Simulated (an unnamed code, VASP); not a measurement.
## SiTe2 in two plane-wave programs

Aim: how closely do two programs agree when they are given the same cell, functional and k mesh? The cell is taken from a series of runs on this material, whose earlier steps may have relaxed, scaled, displaced or heated it; both programs get it as it stands.

Main program and level: unnamed code; plane waves, with VASP 6.6.1 beside it; PBE.

## Step 1: Set-up

The cell holds 3 atoms: 1 Si and 2 Te. Its edges and angles: a = 3.506 Å, b = 3.560 Å, c = 31.000 Å, α = 90.0°, β = 90.0°, γ = 119.5°. Vacuum lies along c.

## Step 2: VASP: zone-centre phonons, PBE

Second derivatives magnify differences that forces hide, and they need a tight electronic threshold.

Lines of VASP's logs that name or quote its potential files are left out.

Input file INCAR:

```
SYSTEM = SiTe2
PREC = Accurate
ENCUT = 500
EDIFF = 1E-08
NELM = 120
ISMEAR = 1
SIGMA = 0.2
LREAL = .FALSE.
ALGO = Normal
GGA = PE
NBANDS = 14
LORBIT = 11
LWAVE = .FALSE.
LCHARG = .FALSE.
ISIF = 2
LDIPOL = .TRUE.
IDIPOL = 3
DIPOL = 0.5 0.5 0.323
LVHAR = .TRUE.
IBRION = 8
LASPH = .TRUE.
GGA_COMPAT = .FALSE.
NELMDL = -8
KPAR = 2
```

Input file POSCAR:

```
SiTe2
1.0
    3.5064804152      0.0000000000      0.0000000000
   -1.7532402076      3.0986746096      0.0000000000
    0.0000000000      0.0000000000     31.0000000000
Si Te
1 2
Direct
    0.3367535091      0.6735070181      0.3225806452
    0.6649565788      0.3299131575      0.3844441938
    0.6649565788      0.3299131575      0.2607170966
```

Input file KPOINTS:

```
Automatic mesh
0
Gamma
15 15 1
0 0 0
```

The projector-augmented-wave data sets are Si and Te (PBE family, release 64).

Started as:

```
mpirun -np 2 vasp_std
```

Numbers of over 12 decimals in the logs are rounded to 6 here.

The program printed:

```text
[banner, memory and clock lines left out]
running    2 mpi-ranks, on    1 nodes
 distrk:  each k-point on    1 cores,    2 groups
 distr:  one band on    1 cores,    1 groups

 POSCAR found type information on POSCAR SiTe
 POSCAR found :  2 types and       3 ions
 LDA part: xc-table for (Slater+PW92), standard interpolation
 POSCAR, INCAR and KPOINTS ok, starting setup
 FFT: planning ... GRIDC
 FFT: planning ... GRID_SOFT
 FFT: planning ... GRID
 WAVECAR not read
 entering main loop
       N       E                     dE             d eps       ncg     rms          rms(c)
DAV:   1     0.103299066560E+03    0.10330E+03   -0.43836E+03  1792   0.744E+02
DAV:   2    -0.997305074625E+00   -0.10430E+03   -0.95856E+02  2936   0.124E+02
DAV:   3    -0.106413982811E+02   -0.96441E+01   -0.95019E+01  2410   0.470E+01
DAV:   4    -0.109127907345E+02   -0.27139E+00   -0.27091E+00  2460   0.971E+00
DAV:   5    -0.109219403848E+02   -0.91497E-02   -0.91491E-02  2770   0.188E+00
DAV:   6    -0.109220561749E+02   -0.11579E-03   -0.11579E-03  2638   0.178E-01
DAV:   7    -0.109220607143E+02   -0.45394E-05   -0.45391E-05  2810   0.320E-02
DAV:   8    -0.109220608382E+02   -0.12387E-06   -0.12407E-06  2672   0.391E-03    0.890E+00
DAV:   9    -0.108304785939E+02    0.91582E-01   -0.12067E-01  2260   0.258E+00    0.491E+00
DAV:  10    -0.108193520784E+02    0.11127E-01   -0.45285E-02  2472   0.120E+00    0.761E-01
DAV:  11    -0.108188240420E+02    0.52804E-03   -0.30421E-03  2492   0.347E-01    0.281E-01
DAV:  12    -0.108182589121E+02    0.56513E-03   -0.68214E-04  2382   0.147E-01    0.106E-01
DAV:  13    -0.108182139659E+02    0.44946E-04   -0.54972E-05  2544   0.499E-02    0.206E-02
DAV:  14    -0.108181928144E+02    0.21151E-04   -0.84705E-05  2350   0.398E-02    0.286E-02
[...]
DAV:  21    -0.108185383863E+02   -0.73510E-05   -0.22766E-07  2274   0.128E-03    0.340E-04
DAV:  22    -0.108185394822E+02   -0.10960E-05   -0.85512E-09  2252   0.340E-04    0.356E-04
DAV:  23    -0.108185423752E+02   -0.28930E-05   -0.72744E-08  2026   0.671E-04    0.378E-04
DAV:  24    -0.108185429097E+02   -0.53446E-06   -0.32024E-09  1732   0.178E-04    0.248E-04
DAV:  25    -0.108185432846E+02   -0.37485E-06   -0.29310E-09  1526   0.173E-04    0.108E-04
DAV:  26    -0.108185433284E+02   -0.43855E-07    0.34572E-10  1820   0.550E-05    0.709E-05
DAV:  27    -0.108185433756E+02   -0.47224E-07    0.35231E-10  1376   0.457E-05    0.472E-05
DAV:  28    -0.108185433836E+02   -0.79813E-08    0.53538E-10  1578   0.193E-05
   1 F= -.10818543E+02 E0= -.10818175E+02  d E =-.110472E-02
 Linear response reoptimize wavefunctions to high precision
DAV:   1    -0.108185433867E+02   -0.31112E-08    0.56374E-10  1430   0.108E-05
DAV:   2    -0.108185433867E+02   -0.25011E-10    0.56761E-10  1748   0.433E-06
 Linear response DOF=           6
 Linear response progress:
  Degree of freedom:   1/  6
       N       E                     dE             d eps       ncg     rms          rms(c)
RMM:   1    -0.157093123099E-01   -0.15709E-01    0.36473E-03  7226   0.710E-01
RMM:   2    -0.142728573609E-01    0.14365E-02   -0.90852E-04  5007   0.168E-01    0.611E-02
RMM:   3    -0.142675058551E-01    0.53515E-05   -0.40134E-05  5037   0.393E-02    0.348E-02
RMM:   4    -0.142832354019E-01   -0.15730E-04   -0.15450E-05  5151   0.241E-02    0.428E-03
RMM:   5    -0.142753283132E-01    0.79071E-05   -0.84542E-07  5433   0.620E-03    0.163E-03
RMM:   6    -0.142702776640E-01    0.50506E-05   -0.70415E-08  5529   0.150E-03    0.549E-04
RMM:   7    -0.142704759093E-01   -0.19825E-06   -0.58291E-09  5464   0.532E-04    0.123E-04
RMM:   8    -0.142710718584E-01   -0.59595E-06    0.41296E-09  5664   0.174E-04    0.311E-05
RMM:   9    -0.142709630855E-01    0.10877E-06    0.63210E-09  5611   0.587E-05    0.116E-05
RMM:  10    -0.142709322968E-01    0.30789E-07    0.27114E-09  5838   0.171E-05    0.246E-06
RMM:  11    -0.142709359635E-01   -0.36667E-08    0.83946E-10  5505   0.805E-06    0.438E-07
 first order change of Fermi-energy  -0.48432E-04
 force on displaced ion       1 direction 1 :  -2.037   0.003   0.000
 Linear response progress:
  Degree of freedom:   2/  6
       N       E                     dE             d eps       ncg     rms          rms(c)
RMM:   1    -0.161548696168E-01   -0.16155E-01    0.44330E-03  4120   0.725E-01
RMM:   2    -0.145724896486E-01    0.15824E-02   -0.99813E-04  2867   0.174E-01    0.643E-02
RMM:   3    -0.145647231107E-01    0.77665E-05   -0.41280E-05  2880   0.401E-02    0.367E-02
RMM:   4    -0.145771611740E-01   -0.12438E-04   -0.13648E-05  2983   0.230E-02    0.435E-03
RMM:   5    -0.145725624320E-01    0.45987E-05   -0.78155E-07  3129   0.587E-03    0.172E-03
RMM:   6    -0.145680442196E-01    0.45182E-05   -0.72646E-08  3095   0.150E-03    0.505E-04
RMM:   7    -0.145683611657E-01   -0.31695E-06   -0.76147E-09  3115   0.522E-04    0.128E-04
RMM:   8    -0.145689509621E-01   -0.58980E-06   -0.22857E-09  3128   0.184E-04    0.346E-05
RMM:   9    -0.145688812860E-01    0.69676E-07    0.13107E-09  3212   0.627E-05    0.154E-05
RMM:  10    -0.145688087204E-01    0.72566E-07    0.13759E-10  3273   0.298E-05    0.666E-06
RMM:  11    -0.145688217716E-01   -0.13051E-07   -0.16741E-09  3274   0.202E-05    0.398E-06
RMM:  12    -0.145688246243E-01   -0.28527E-08   -0.62767E-10  3313   0.254E-05    0.235E-06
[...]
RMM:   9    -0.303995936962E-01   -0.15396E-04   -0.88448E-07  3253   0.292E-03    0.955E-04
RMM:  10    -0.304077388994E-01   -0.81452E-05   -0.71900E-07  3176   0.206E-03    0.523E-04
RMM:  11    -0.304125030539E-01   -0.47642E-05   -0.55442E-07  3313   0.154E-03    0.261E-04
RMM:  12    -0.304153440022E-01   -0.28409E-05   -0.67873E-07  3378   0.141E-03    0.179E-04
RMM:  13    -0.304146293055E-01    0.71470E-06   -0.26635E-07  3475   0.535E-04    0.122E-04
RMM:  14    -0.304142499802E-01    0.37933E-06   -0.10277E-07  3420   0.307E-04    0.522E-05
RMM:  15    -0.304135227046E-01    0.72728E-06    0.45171E-08  3457   0.262E-04    0.477E-05
RMM:  16    -0.304130646534E-01    0.45805E-06    0.57384E-08  3466   0.998E-05    0.254E-05
RMM:  17    -0.304128054612E-01    0.25919E-06    0.17422E-08  3371   0.446E-05    0.558E-06
RMM:  18    -0.304127091314E-01    0.96330E-07    0.70254E-09  3382   0.216E-05    0.209E-06
RMM:  19    -0.304126990513E-01    0.10080E-07    0.45841E-09  3069   0.115E-05    0.173E-06
RMM:  20    -0.304127113700E-01   -0.12319E-07    0.13637E-09  2939   0.437E-06    0.111E-06
RMM:  21    -0.304127464760E-01   -0.35106E-07    0.10080E-09  2815   0.301E-06    0.933E-07
RMM:  22    -0.304127537535E-01   -0.72775E-08    0.84564E-10  1764   0.121E-06    0.774E-07
 first order change of Fermi-energy  -0.17071E-01
 force on displaced ion       1 direction 3 :   0.000   0.001   1.532
 Linear response progress:
  Degree of freedom:   4/  6
       N       E                     dE             d eps       ncg     rms          rms(c)
RMM:   1    -0.368617307296E-01   -0.36862E-01    0.23713E-02  7421   0.953E-01
RMM:   2    -0.363433971702E-01    0.51833E-03   -0.15148E-03  5143   0.247E-01    0.421E-02
RMM:   3    -0.363465181888E-01   -0.31210E-05   -0.83145E-05  5152   0.554E-02    0.319E-02
RMM:   4    -0.363349133703E-01    0.11605E-04   -0.71846E-06  5470   0.173E-02    0.193E-02
RMM:   5    -0.363243794340E-01    0.10534E-04   -0.28314E-06  5249   0.112E-02    0.186E-03
RMM:   6    -0.363197526941E-01    0.46267E-05   -0.15096E-07  5685   0.270E-03    0.854E-04
RMM:   7    -0.363174556931E-01    0.22970E-05    0.15953E-07  5533   0.733E-04    0.545E-04
RMM:   8    -0.363163037774E-01    0.11519E-05   -0.50271E-08  5494   0.354E-04    0.196E-04
RMM:   9    -0.363164390836E-01   -0.13531E-06   -0.67027E-08  5762   0.117E-04    0.646E-05
RMM:  10    -0.363165802424E-01   -0.14116E-06    0.12003E-08  5865   0.426E-05    0.172E-05
RMM:  11    -0.363166015863E-01   -0.21344E-07    0.25262E-08  5820   0.156E-05    0.255E-06
RMM:  12    -0.363166058467E-01   -0.42603E-08    0.49414E-09  5821   0.522E-06    0.975E-07
 first order change of Fermi-energy  -0.10880E-03
 force on displaced ion       2 direction 1 :  -1.288  -0.007   0.001
 Linear response progress:
  Degree of freedom:   5/  6
       N       E                     dE             d eps       ncg     rms          rms(c)
RMM:   1    -0.375737379292E-01   -0.37574E-01    0.26062E-02  4245   0.967E-01
RMM:   2    -0.370844553938E-01    0.48928E-03   -0.16161E-03  2924   0.250E-01    0.438E-02
RMM:   3    -0.370897829251E-01   -0.53275E-05   -0.87838E-05  2897   0.568E-02    0.337E-02
RMM:   4    -0.370826597546E-01    0.71232E-05   -0.78035E-06  3105   0.180E-02    0.200E-02
RMM:   5    -0.370806908945E-01    0.19689E-05   -0.21092E-06  2983   0.111E-02    0.209E-03
RMM:   6    -0.370776266047E-01    0.30643E-05   -0.66574E-10  3221   0.274E-03    0.915E-04
RMM:   7    -0.370754804205E-01    0.21462E-05    0.80131E-08  3155   0.736E-04    0.351E-04
RMM:   8    -0.370752222767E-01    0.25814E-06   -0.40842E-08  3153   0.256E-04    0.198E-04
RMM:   9    -0.370752958980E-01   -0.73621E-07    0.69624E-09  3195   0.106E-04    0.644E-05
RMM:  10    -0.370754493787E-01   -0.15348E-06    0.64896E-09  3244   0.457E-05    0.121E-05
RMM:  11    -0.370754674444E-01   -0.18066E-07    0.20878E-08  3297   0.202E-05    0.501E-06
RMM:  12    -0.370754696013E-01   -0.21568E-08    0.10233E-08  3318   0.106E-05    0.329E-06
 first order change of Fermi-energy   0.37550E-01
 force on displaced ion       2 direction 2 :   0.000  -1.409   0.089
 Linear response progress:
  Degree of freedom:   6/  6
       N       E                     dE             d eps       ncg     rms          rms(c)
RMM:   1    -0.915589227095E-01   -0.91559E-01    0.27063E-01  5195   0.164E+00
RMM:   2    -0.877867327693E-01    0.37722E-02   -0.47006E-03  3097   0.568E-01    0.332E-01
RMM:   3    -0.996860384675E-01   -0.11899E-01   -0.16823E-02  3625   0.381E-01    0.510E-01
RMM:   4    -0.771405577845E-01    0.22545E-01   -0.48478E-03  3563   0.220E-01    0.665E-02
RMM:   5    -0.770781699929E-01    0.62388E-04   -0.28486E-04  3147   0.664E-02    0.226E-02
RMM:   6    -0.771375466141E-01   -0.59377E-04   -0.92726E-06  3160   0.173E-02    0.162E-02
RMM:   7    -0.772617720459E-01   -0.12423E-03   -0.88692E-06  3266   0.127E-02    0.284E-03
RMM:   8    -0.772842681914E-01   -0.22496E-04   -0.45092E-07  3323   0.325E-03    0.213E-03
RMM:   9    -0.773496898169E-01   -0.65422E-04   -0.18270E-06  3146   0.447E-03    0.978E-04
RMM:  10    -0.773599789644E-01   -0.10289E-04   -0.15208E-07  3263   0.128E-03    0.788E-04
RMM:  11    -0.773884564011E-01   -0.28477E-04   -0.12713E-06  3170   0.287E-03    0.372E-04
RMM:  12    -0.773893263550E-01   -0.86995E-06    0.80355E-08  3400   0.548E-04    0.286E-04
RMM:  13    -0.773920387267E-01   -0.27124E-05   -0.27127E-07  3425   0.112E-03    0.188E-04
RMM:  14    -0.773931675306E-01   -0.11288E-05    0.34303E-08  3393   0.397E-04    0.109E-04
[...]
RMM:  19    -0.773891579247E-01    0.16330E-06    0.43641E-08  3403   0.311E-05    0.900E-06
RMM:  20    -0.773890443662E-01    0.11356E-06    0.29679E-09  3422   0.159E-05    0.561E-06
RMM:  21    -0.773890274444E-01    0.16922E-07    0.90528E-09  3280   0.113E-05    0.249E-06
RMM:  22    -0.773890557032E-01   -0.28259E-07    0.79943E-09  3087   0.617E-06    0.147E-06
RMM:  23    -0.773891088575E-01   -0.53154E-07    0.24520E-09  2889   0.334E-06    0.803E-07
RMM:  24    -0.773891498342E-01   -0.40977E-07    0.22668E-09  2623   0.261E-06    0.871E-07
RMM:  25    -0.773891739253E-01   -0.24091E-07    0.18949E-09  2518   0.221E-06    0.488E-07
RMM:  26    -0.773891779786E-01   -0.40533E-08    0.16242E-09  2057   0.161E-06    0.267E-07
 first order change of Fermi-energy   0.60090E+00
 force on displaced ion       2 direction 3 :  -0.000   0.087  -6.769
 Linear response finished
```

Hardware: 2 MPI ranks of Intel Xeon 6975P-C (Granite Rapids), shared host.

Parts of OUTCAR (step 2):

```text
ion  position               nearest neighbor table
   1  0.337  0.674  0.323-   2 2.80   3 2.80   2 2.81   3 2.81   2 2.81   3 2.81
   2  0.665  0.330  0.384-   1 2.80   1 2.81   1 2.81
   3  0.665  0.330  0.261-   1 2.80   1 2.81   1 2.81

  LATTYP: Found a base centered orthorhombic cell.
 ALAT       =     3.5064804152
 B/A-ratio  =     1.7673987832
 C/A-ratio  =     8.8407737473

 Subroutine GETGRP returns: Found  4 space group operations
 (whereof  2 operations were pure point group operations)

The static configuration has the point symmetry C_1h.
 The point group associated with its full space group is C_2v.

 Found     64 irreducible k-points:

   k-points           NKPTS =     64   k-points in BZ     NKDIM =     64   number of bands    NBANDS=     14

   dimension x,y,z NGX =    28 NGY =   28 NGZ =  240
   dimension x,y,z NGXF=    56 NGYF=   56 NGZF=  480

   ENCUT  =  500.0 eV  36.75 Ry    6.06 a.u.   6.39  6.49 56.52*2*pi/ulx,y,z

   NELECT =      16.0000    total number of electrons

 k-points in reciprocal lattice and weights: Automatic mesh
   0.00000000  0.00000000  0.00000000       0.004
   0.06666667  0.00000000  0.00000000       0.018
   0.13333333  0.00000000  0.00000000       0.018
   0.20000000  0.00000000  0.00000000       0.018
   0.26666667  0.00000000  0.00000000       0.018
   0.33333333  0.00000000  0.00000000       0.018
   0.40000000  0.00000000  0.00000000       0.018
   0.46666667  0.00000000  0.00000000       0.018
   0.00000000  0.06666667  0.00000000       0.009
[...]
0.00000000  0.46666667  0.00000000       0.009
   0.06666667  0.46666667  0.00000000       0.009

 dipolmoment           0.000000      0.000000      0.000000 electrons x Angstroem

 average (electrostatic) potential at core
       1 -91.9177       2 -96.5595       3 -96.5595

  Total        0.4288689      0.5734781      0.0188844      0.0000000      0.0000000      0.0000000
  in kB        2.0399808      2.7278364      0.0898267      0.0000000      0.0000000      0.0000000
  external PRESSURE =       1.6192146 kB  Pullay stress =       0.0000000 kB

  energy-cutoff  :      500.00
  volume of cell :      336.83
      direct lattice vectors                 reciprocal lattice vectors
     3.506480415  0.000000000  0.000000000     0.285186250  0.161359311  0.000000000
    -1.753240208  3.098674610  0.000000000     0.000000000  0.322718622  0.000000000
     0.000000000  0.000000000 31.000000000     0.000000000  0.000000000  0.032258065

 POSITION                                       TOTAL-FORCE (eV/Angst)
 -----------------------------------------------------------------------------------
      0.00000      2.08698     10.00000        -0.000000     -0.000113      0.000000
      1.75324      1.02229     11.91777         0.000000      0.000057      0.006161
      1.75324      1.02229      8.08223         0.000000      0.000057     -0.006161
 -----------------------------------------------------------------------------------
    total drift:                                0.000000     -0.000109      0.000004

 Eigenvectors and eigenvalues of the dynamical matrix
 ----------------------------------------------------

   1 f  =    4.996240 THz    31.392302 2PiTHz  166.656631 cm-1    20.662779 meV
             X         Y         Z           dx          dy          dz
      0.000000  2.086979 10.000000    -0.000000    0.000000   -0.460575
      1.753240  1.022294 11.917770     0.000000    0.006209    0.627612
      1.753240  1.022294  8.082230     0.000000   -0.006209    0.627612

   2 f  =    4.834964 THz    30.378974 2PiTHz  161.277037 cm-1    19.995795 meV
             X         Y         Z           dx          dy          dz
      0.000000  2.086979 10.000000    -0.000000    0.943635    0.000000
      1.753240  1.022294 11.917770     0.000000   -0.221249    0.076326
      1.753240  1.022294  8.082230     0.000000   -0.221249   -0.076326

   3 f  =    4.436468 THz    27.875150 2PiTHz  147.984641 cm-1    18.347749 meV
             X         Y         Z           dx          dy          dz
      0.000000  2.086979 10.000000     0.949082    0.000000   -0.000000
      1.753240  1.022294 11.917770    -0.222759   -0.000000   -0.000000
      1.753240  1.022294  8.082230    -0.222759   -0.000000    0.000000

   4 f  =    3.337239 THz    20.968494 2PiTHz  111.318324 cm-1    13.801707 meV
             X         Y         Z           dx          dy          dz
      0.000000  2.086979 10.000000    -0.000000    0.102588    0.000000
      1.753240  1.022294 11.917770     0.000000   -0.023740   -0.702975
      1.753240  1.022294  8.082230    -0.000000   -0.023740    0.702975

   5 f  =    1.759186 THz    11.053293 2PiTHz   58.680135 cm-1     7.275406 meV
             X         Y         Z           dx          dy          dz
      0.000000  2.086979 10.000000    -0.000000    0.000000    0.002487
      1.753240  1.022294 11.917770    -0.000000   -0.707060    0.007908
      1.753240  1.022294  8.082230     0.000000    0.707060    0.007908

   6 f  =    1.726368 THz    10.847091 2PiTHz   57.585446 cm-1     7.139682 meV
             X         Y         Z           dx          dy          dz
      0.000000  2.086979 10.000000    -0.000000    0.000000   -0.000000
      1.753240  1.022294 11.917770     0.707107   -0.000000   -0.000000
      1.753240  1.022294  8.082230    -0.707107    0.000000   -0.000000

   7 f/i=    0.000759 THz     0.004768 2PiTHz    0.025312 cm-1     0.003138 meV
             X         Y         Z           dx          dy          dz
      0.000000  2.086979 10.000000     0.315028   -0.000000    0.000000
      1.753240  1.022294 11.917770     0.671103   -0.000000   -0.000000
      1.753240  1.022294  8.082230     0.671103   -0.000000    0.000000

   8 f/i=    0.001607 THz     0.010095 2PiTHz    0.053591 cm-1     0.006644 meV
             X         Y         Z           dx          dy          dz
      0.000000  2.086979 10.000000    -0.000000   -0.314688   -0.000000
      1.753240  1.022294 11.917770    -0.000000   -0.671182   -0.000296
      1.753240  1.022294  8.082230    -0.000000   -0.671182    0.000296

   9 f/i=    4.862688 THz    30.553169 2PiTHz  162.201809 cm-1    20.110452 meV
             X         Y         Z           dx          dy          dz
      0.000000  2.086979 10.000000     0.000000    0.000000   -0.887618
      1.753240  1.022294 11.917770     0.000000   -0.005203   -0.325639
      1.753240  1.022294  8.082230     0.000000    0.005203   -0.325639

 ELASTIC MODULI CONTR FROM IONIC RELAXATION (kBar)
 Direction    XX          YY          ZZ          XY          YZ          ZX
 --------------------------------------------------------------------------------
 XX         -32.3101    -12.6244    -65.0874      0.0000      0.0000      0.0000
 YY         -12.6244    -68.6252    -95.5746      0.0000     -0.0000      0.0000
 ZZ         -65.0874    -95.5746   -208.3634      0.0000     -0.0000      0.0000
 XY           0.0000      0.0000      0.0000    -22.8424      0.0000     -0.0000
 YZ           0.0000     -0.0000     -0.0000      0.0000     -5.1413      0.0000
 ZX           0.0000      0.0000      0.0000     -0.0000      0.0000    -80.3953
 --------------------------------------------------------------------------------

 vacuum level on the upper side and lower side of the slab         2.719         2.719
```

Energies printed during the response cycles are not total energies of the cell.

## Going back: the dipole correction in a response run

The input of VASP's phonon run in step 2 combines linear response (IBRION = 8) with the dipole correction (LDIPOL). VASP doesn't warn of that, but in this version the combination can spoil the modes that move atoms along the normal. The modes show it: a free slab can be moved in any direction at no cost, so three of them must be zero, yet only two lie within 10 cm⁻¹ of zero.

The rerun leaves the dipole correction out. Changes to INCAR:

```diff
-LDIPOL = .TRUE.
-IDIPOL = 3
-DIPOL = 0.5 0.5 0.323
-LVHAR = .TRUE.
-KPAR = 2
+KPAR = 8
```

KPAR shares the k points among the ranks. The runs of the test:

| run | LDIPOL |
| --- | --- |
| first run | on |
| rerun | off |
| finite displacements | on |

The modes in cm⁻¹, with imaginary ones negative and each column sorted, so that a row need not be the same vibration throughout:

| no. | first run | rerun | finite displacements |
| --- | --- | --- | --- |
| 1 | -162.2 | -0.1 | 0.0 |
| 2 | -0.1 | 0.0 | 0.0 |
| 3 | 0.0 | 0.0 | 0.0 |
| 4 | 57.6 | 57.6 | 57.6 |
| 5 | 58.7 | 58.7 | 58.6 |
| 6 | 111.3 | 111.4 | 111.5 |
| 7 | 148.0 | 148.0 | 148.1 |
| 8 | 161.3 | 161.3 | 161.3 |
| 9 | 166.7 | 169.4 | 169.8 |

Finite displacements (IBRION = 6) are an independent check, and do work with the dipole correction. Row by row, the rerun and that check differ by at most 0.5 cm⁻¹. Differences are taken before rounding. The first run was on 2 MPI ranks of Intel Xeon 6975P-C (Granite Rapids), shared host. The new runs used another build of VASP 6.6.1, on 8 MPI ranks of AMD EPYC (Zen 4) in a virtual machine, shared host.

Row by row, the first run and the rerun differ most at no. 1 (-162.2 against -0.1 cm⁻¹). These values supersede the first ones. Other numbers and conclusions above still rest on the first settings, and may be off too.

[end of part 1 of 2]

[Lines on the potential files, build, host, timing and source positions are cut from VASP's logs without a mark.]

[Logs are printed without paths, hosts, clocks, repeated set-up lines and the standing remarks that a program may print on its own settings, such as how far it seeks lower states.]

[Hosts, paths, dates, database ids (printed as entryN), source tags and the programs' standing remarks are cut or masked in the printed files.]

[VASP runs that did not converge can be left out without a line of their own.]
